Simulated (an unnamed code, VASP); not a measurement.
## TePtS in two plane-wave programs

Wanted: the spread between two codes on one cell, functional and k mesh. The cell is taken from a series of runs on this material, whose earlier steps may have relaxed, scaled, displaced or heated it; both programs get it as it stands.

Program: the unnamed code. Level of theory: plane waves, with VASP 6.6.1 beside it; zone-centre phonons at PBE. Results are calculated unless marked as measured.

## 1. Set-up

The cell holds 3 atoms: 1 Pt, 1 S and 1 Te. Its edges and angles: a = 3.696 Å, b = 3.782 Å, c = 30.000 Å, α = 90.0°, β = 90.0°, γ = 119.3°. Vacuum lies along c.

Coordinates:

```cif
data_structure
_symmetry_space_group_name_H-M 'P 1'
_symmetry_Int_Tables_number 1
_cell_length_a 3.6964
_cell_length_b 3.7824
_cell_length_c 30.0000
_cell_angle_alpha 90.000
_cell_angle_beta 90.000
_cell_angle_gamma 119.250
_cell_volume 365.96
loop_
_atom_site_label
_atom_site_type_symbol
_atom_site_fract_x
_atom_site_fract_y
_atom_site_fract_z
_atom_site_occupancy
Pt1 Pt 0.99935 0.99870 0.33516 1
S2 S 0.33041 0.66081 0.37558 1
Te3 Te 0.67024 0.34049 0.28593 1
```

## 2. The unnamed code: zone-centre phonons, PBE, pair 1

The unnamed code runs on its PAW soft_1 files.

Second derivatives magnify differences that forces hide, and they need a tight electronic threshold.

File input.yaml:

```yaml
crystal:
  lattice:
    - [3.6963773488, 0.0, 0.0]
    - [-1.8481886744, 3.300161532, 0.0]
    - [0.0, 0.0, 30.0]
  atoms:
    - { symbol: Pt, position: [-0.0006481792, -0.0012963584, 0.3351571485] }
    - { symbol: S, position: [0.3304056656, 0.6608113312, 0.3755785439] }
    - { symbol: Te, position: [0.6702425136, 0.3404850272, 0.2859309741] }
  periodic: [true, true, false]
kpoints:
  mp_grid: { grid: [9, 9, 1] }
hamiltonian:
  xc: pbe
  pseudopotentials: { kind: paw, paw: { folder: soft_1 } }
scf:
  occupations: { method: fixed }
output:
  eigenvalues: true
phonons:
  method: dfpt
```

Run with:

```sh
$ dft run input.yaml --threads 4 --pin off --max-ram 16384MiB --backend cpu --events-out ev --progress --plain --runs-dir out
```

Numbers of over 12 decimals in the logs are rounded to 6 here.

Log:

```text
zone centre: on kpoints.mp_grid the ground state, and the responses unless they are solved on pairs of k-points, stand on 25 of the mesh's 81 k-points, reduced under 2 symmetry operations, with k and −k counted as one. Each operation leaves every solved displacement unchanged or reverses it
Engine: dft, aarch64-unknown-linux-gnu
Pseudopotentials: kind: paw
Pseudopotential: Pt, paw, valence charge 18, recommended cutoff 420 eV (normal), soft_1/Pt.paw
Pseudopotential: S, paw, valence charge 6, recommended cutoff 420 eV (normal), soft_1/S.paw
Pseudopotential: Te, paw, valence charge 16, recommended cutoff 420 eV (normal), soft_1/Te.paw
Functional definition: PBE
  parameter kappa = 0.804
  parameter beta = 0.066725
  exchange = pbe_x(kappa = kappa, mu = beta*pi^2/3)
  correlation = pbe_c(beta = beta)
Crystal: 3 atoms, lattice volume = 365.959 Å³
Basis set: ecut = 420 eV, 7169 PW (Γ), exchange–correlation on 54×54×432 points (8 copies of the dense FFT grid, shifted against one another)
Bands: 24, of which v1, the nominal top of the filled ones, is band 20 counted from 1 (19 counted from 0)
Symmetry: 2 space group operations
k-points: 25 of 81 (time reversal used)
Non-local potential: Pt, projectors of the file, l = 0: 3, l = 1: 2, l = 2: 2, l = 3: 1
Non-local potential: S, projectors of the file, l = 0: 2, l = 1: 2, l = 2: 1
Non-local potential: Te, projectors of the file, l = 0: 2, l = 1: 2, l = 2: 2, l = 3: 1
PAW form: soft (Blöchl's): semilocal exchange-correlation on the pseudo side does not see the compensation charge
PAW one-centre angular grid: Pt, 590 points (default); XC on 64 Gauss nodes
PAW one-centre angular grid: S, 110 points (default); XC on 64 Gauss nodes
PAW one-centre angular grid: Te, 590 points (default); XC on 64 Gauss nodes
Initial density: superposition of atomic densities (neutral atoms: chi_scale 0, normalization atom)
Initial wavefunctions: pseudopotential atomic-orbital guess
Functional: x = pbe(κ = 0.804, μ = 0.219515), c = pbe(β = 0.066725)
SCF iter   1: F=—  HF=-20408.631009 eV  |F-HF|=—  |Δ(HF+E_count)|=         —  Δρ=3.24e-2  dr2=5.96e0  ethr=3.10e-3  ⟨swp⟩=7.4  Hψ=3254  notcnv=0  defer=49
preconditioner: auto → Resta (q_TF=auto, 1.887 Å⁻¹)  ε∞=2.2  [insulator: Δε(μ)=1.354 eV  Ē_g=8.407 eV  n_scr=18 (ndim 8)  ℏωp=9.1 eV  f_vac=0.777  ε∞_Penn≈2.2  vacuum switching on, ρ_ref=5.1e-3 e/Å³]
SCF iter   2: F=—  HF=-20408.759490 eV  |F-HF|=—  |Δ(HF+E_count)|=   1.28e-1  Δρ=2.59e-2  dr2=1.31e1  ethr=3.10e-3  ⟨swp⟩=5.2  Hψ=1871  notcnv=0  defer=50
SCF iter   3: F=—  HF=-20407.753024 eV  |F-HF|=—  |Δ(HF+E_count)|=    1.01e0  Δρ=1.01e-2  dr2=1.51e0  ethr=3.10e-3  ⟨swp⟩=5.2  Hψ=1493  notcnv=0  defer=50
SCF iter   4: F=—  HF=-20407.635190 eV  |F-HF|=—  |Δ(HF+E_count)|=   1.18e-1  Δρ=7.77e-3  dr2=1.49e-1  ethr=3.10e-3  ⟨swp⟩=2.8  Hψ=929  notcnv=0  defer=46
SCF iter   5: F=—  HF=-20407.645342 eV  |F-HF|=—  |Δ(HF+E_count)|=   1.02e-2  Δρ=2.32e-3  dr2=2.55e-1  ethr=3.72e-4  ⟨swp⟩=4.3  Hψ=1173  notcnv=0  defer=50
SCF iter   6: F=—  HF=-20407.630428 eV  |F-HF|=—  |Δ(HF+E_count)|=   1.49e-2  Δρ=1.25e-3  dr2=7.03e-2  ethr=3.72e-4  ⟨swp⟩=2.0  Hψ=675  notcnv=0  defer=50
SCF iter   7: F=—  HF=-20407.626423 eV  |F-HF|=—  |Δ(HF+E_count)|=   4.00e-3  Δρ=4.42e-4  dr2=7.53e-3  ethr=1.76e-4  ⟨swp⟩=2.1  Hψ=746  notcnv=0  defer=49
SCF iter   8: F=—  HF=-20407.627004 eV  |F-HF|=—  |Δ(HF+E_count)|=   5.81e-4  Δρ=1.85e-4  dr2=3.59e-4  ethr=1.88e-5  ⟨swp⟩=3.3  Hψ=1071  notcnv=0  defer=50
SCF iter   9: F=—  HF=-20407.627101 eV  |F-HF|=—  |Δ(HF+E_count)|=   9.73e-5  Δρ=2.44e-4  dr2=1.52e-3  ethr=8.97e-7  ⟨swp⟩=3.1  Hψ=1307  notcnv=0  defer=50
SCF iter  10: F=—  HF=-20407.626976 eV  |F-HF|=—  |Δ(HF+E_count)|=   1.25e-4  Δρ=4.23e-5  dr2=6.20e-5  ethr=8.97e-7  ⟨swp⟩=2.5  Hψ=898  notcnv=0  defer=50
SCF iter  11: F=—  HF=-20407.626974 eV  |F-HF|=—  |Δ(HF+E_count)|=   2.28e-6  Δρ=6.40e-6  dr2=3.89e-7  ethr=1.55e-7  ⟨swp⟩=2.3  Hψ=888  notcnv=0  defer=49
SCF iter  12: F=—  HF=-20407.627084 eV  |F-HF|=—  |Δ(HF+E_count)|=   1.10e-4  Δρ=5.52e-6  dr2=2.21e-7  ethr=9.72e-10  ⟨swp⟩=4.4  Hψ=1604  notcnv=0  defer=49
SCF iter  13: F=—  HF=-20407.627084 eV  |F-HF|=—  |Δ(HF+E_count)|=   7.88e-9  Δρ=4.70e-6  dr2=1.24e-7  ethr=5.52e-10  ⟨swp⟩=2.8  Hψ=1197  notcnv=0  defer=49
SCF iter  14: F=—  HF=-20407.627084 eV  |F-HF|=—  |Δ(HF+E_count)|=   1.73e-8  Δρ=3.30e-6  dr2=6.72e-8  ethr=3.10e-10  ⟨swp⟩=1.6  Hψ=733  notcnv=0  defer=49
SCF iter  15: F=—  HF=-20407.627084 eV  |F-HF|=—  |Δ(HF+E_count)|=   1.52e-8  Δρ=9.72e-7  dr2=6.98e-9  ethr=1.68e-10  ⟨swp⟩=2.6  Hψ=995  notcnv=0  defer=49
SCF iter  16: F=—  HF=-20407.627084 eV  |F-HF|=—  |Δ(HF+E_count)|=  9.60e-10  Δρ=1.36e-7  dr2=1.49e-10  ethr=1.74e-11  ⟨swp⟩=3.0  Hψ=1241  notcnv=0  defer=49
SCF iter  17: F=-20407.627084 eV  HF=-20407.627084 eV  |F-HF|=6.18e-11  |Δ(HF+E_count)|=  1.09e-11  Δρ=5.10e-8  dr2=6.36e-12  ethr=1.00e-12  ⟨swp⟩=24.8  Hψ=6718  notcnv=0
SCF 1 converged in 17 iterations: F = -20407.627084 eV  dr2 = 6.36e-12
  greatest PAW one-centre occupation: 1.000 electrons in one spin orbital (limit 2), on the Pt atom at site 0 (counted from 0), in its partial waves of l = 0
DFPT response loops at Γ: preconditioner auto → none (the input reference at scf.mixing.eps_inf says where Resta's filter doesn't serve); β = 0.50; Broyden in place of MSR1
SCF converged after 17 iterations
Free energy (F): -20407.627084 eV
Harris-Foulkes:  -20407.627084 eV  (|F-HF|=6.18e-11)
Internal energy: -20407.627084 eV  (E = F + TS)
E sigma→0 (E₀):  -20407.627084 eV
Fermi energy:    -5.378407 eV
--- Per-component energies (eV) ---
  E_band       = -1205.143687
  E_kinetic    = 872.879554
  E_local      = -77959.650334  (includes V_loc(G=0)·N_el)
  E_nonlocal   = 303.530533
  E_hartree    = 38378.287469
  E_xc         = -442.900059
  E_vxc        = -454.929780  (∫ρ·V_xc dr)
  E_paw        = -14763.681168  (= ΣΔE_a)
  E_vpaw       = -723.549965  (= ΣTr[D̂ρ^β])
  E_aug_tail   = 0.001191  (compensation charges beyond the density's cutoff)
  E_ewald      = 33203.905731
  E_smearing   = -0.000000  (= −TS)
  E_closure    = 0.000000  (closes the sum)
  Σ components = -20407.627084   (vs F -20407.627084, Δ=0.00e0)
--- Band table (eV; the first three rows and the last of 25) ---
  k-point 0: bands = [... 16 lower, -7.3150, -6.0138, -5.5924, -5.3784, -2.6187 (-2.6187°), -2.5587 (-2.5587°), -1.6011, -0.5695]
  k-point 1: bands = [... 16 lower, -7.4824, -6.1866, -5.5688, -5.4188, -3.4597, -2.7623, -1.3214, -0.2589]
  k-point 2: bands = [... 16 lower, -7.9061, -6.3928, -5.7034, -5.6980, -4.3626, -3.0149, -0.7225, -0.0949]
  k-point 24: bands = [... 16 lower, -7.8314, -7.3479, -7.0405, -5.8560, -4.4365, -3.4209, -0.2672, 0.5892]
  ° read free of the cell's end (the report's vacuum.weakly_bound_levels)
--- Phonons (Γ-DFPT): 9 representative perturbations + reference, on 25 of 81 k-points (Σ response iterations 40) ---
  k mesh reduced under 2 symmetry operations, with k and −k counted as one. Each operation leaves every solved displacement unchanged or reverses it
  ASR residual: 1.057e-4 → 0.000e0 eV/Å²; symmetrization residual: 1.506e-5 eV/Å²
  ASR residual per site (eV/Å²): 8.75e-5 1.06e-4 5.29e-5
  Γ frequencies (cm⁻¹): 0.00 0.00 0.00 166.94 167.59 177.40 245.11 255.95 291.42
  non-analytic LO–TO correction: not included (Born effective charges unavailable; polar crystals: no LO–TO splitting at Γ)
```

Run time: 77 s. Hardware: 4 threads of Arm Neoverse V1, shared host; peak memory 1.3 GiB.

[end of part 1 of 3]

[Lines on the potential files, build, host, timing and source positions are cut from VASP's logs without a mark.]

[Logs are printed without paths, hosts, clocks, repeated set-up lines and the standing remarks that a program may print on its own settings, such as how far it seeks lower states.]

[Hosts, paths, dates, database ids (printed as entryN), source tags and the programs' standing remarks are cut or masked in the printed files.]
